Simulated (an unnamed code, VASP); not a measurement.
## Two plane-wave programs on CsMgBiO3

Contents of INCAR:

```
SYSTEM = CsMgBiO3
PREC = Accurate ; ENCUT = 600
EDIFF = 1E-6 ; ISMEAR = 0
SIGMA = 0.01 ; LREAL = .FALSE.
LASPH = .TRUE. ; NELM = 120
ALGO = Normal ; ISIF = 2
LWAVE = .FALSE. ; LCHARG = .FALSE.
GGA = PE ; NBANDS = 35
GGA_COMPAT = .FALSE.
```

File KPOINTS:

```
Automatic mesh
0
G
  4 4 4
  0 0 0
```

POSCAR

```
CsMgBiO3
1.0
    3.2305170000      1.8651400000      3.7970090000
   -3.2305170000      1.8651400000      3.7970090000
    0.0000000000     -3.7302800000      3.7970090000
Cs Mg Bi O
1 1 1 3
Direct
    0.9172820000      0.9172820000      0.9172820000
    0.3021920000      0.3021920000      0.3021920000
    0.5652990000      0.5652990000      0.5652990000
    0.4913920000      0.9822380000      0.4913920000
    0.4913920000      0.4913920000      0.9822380000
    0.9822380000      0.4913920000      0.4913920000
```

Input for the unnamed code:

```yaml

crystal:
  lattice:
    - [3.230517, 1.86514, 3.797009]
    - [-3.230517, 1.86514, 3.797009]
    - [0.0, -3.73028, 3.797009]
  atoms:
    - { symbol: Cs, position: [0.917282, 0.917282, 0.917282] }
    - { symbol: Mg, position: [0.302192, 0.302192, 0.302192] }
    - { symbol: Bi, position: [0.565299, 0.565299, 0.565299] }
    - { symbol: O, position: [0.491392, 0.982238, 0.491392] }
    - { symbol: O, position: [0.491392, 0.491392, 0.982238] }
    - { symbol: O, position: [0.982238, 0.491392, 0.491392] }
kpoints:
  mp_grid: { grid: [4, 4, 4] }
hamiltonian:
  xc: pbe
scf:
  occupations: { method: fixed }
output:
  forces: true
  stress: true
```

Alike in both runs: task single point; functional PBE; k mesh 4 × 4 × 4; no spin polarisation.

|  | VASP | unnamed code |
| --- | --- | --- |
| version | VASP 6.6.1 | unnamed code |
| potentials or method | VASP PAW PBE potentials, release 64 (Cs_sv, Mg_sv, Bi_d, O) | plane waves, PAW |
| plane-wave cutoff (eV) | 600 | 420 |
| occupations | gaussian, width 0.01 eV | fixed |
| valence electrons in the cell | 52 | 52 |

The unnamed code gave:

- rms of the force components (eV/Å): 0.116

Problem. Estimate VASP's values.

Solution. rms of the force components (eV/Å): 0.097.

Atom by atom the forces differ by 0.021 eV/Å (rms over components).

Spin-orbit coupling is off throughout. Noted on VASP's run: the cutoff is short for stress, so the pressure is rough.

A second look at the settings:

There is a fault in the input of the VASP run above. ENCUT = 600 eV leaves little margin over the default cutoff (ENMAX) of the Mg_sv potential. An incomplete basis shows most in the stress, where it acts as a false pressure (Pulay stress), and so also in a relaxed cell. The usual choice for stresses is about 1.3 times the largest ENMAX.

So the calculation was run again with this line in the INCAR, and nothing else changed:

```
ENCUT = 650
```

|  | first run | second run |
| --- | --- | --- |
| pressure (GPa) | 0.21 | 0.14 |
| largest force on an atom (eV/Å) | 0.281 | 0.282 |

Here the changes are small in absolute terms, which could only be known by checking.

Both runs used VASP 6.6.1, the later one in a build with local bug fixes that don't change this comparison.

The VASP run was launched with:

```sh
cat potpaw_PBE.64/Cs_sv/POTCAR potpaw_PBE.64/Mg_sv/POTCAR potpaw_PBE.64/Bi_d/POTCAR potpaw_PBE.64/O/POTCAR > POTCAR
mpirun -np 1 vasp_std > vasp.out
```
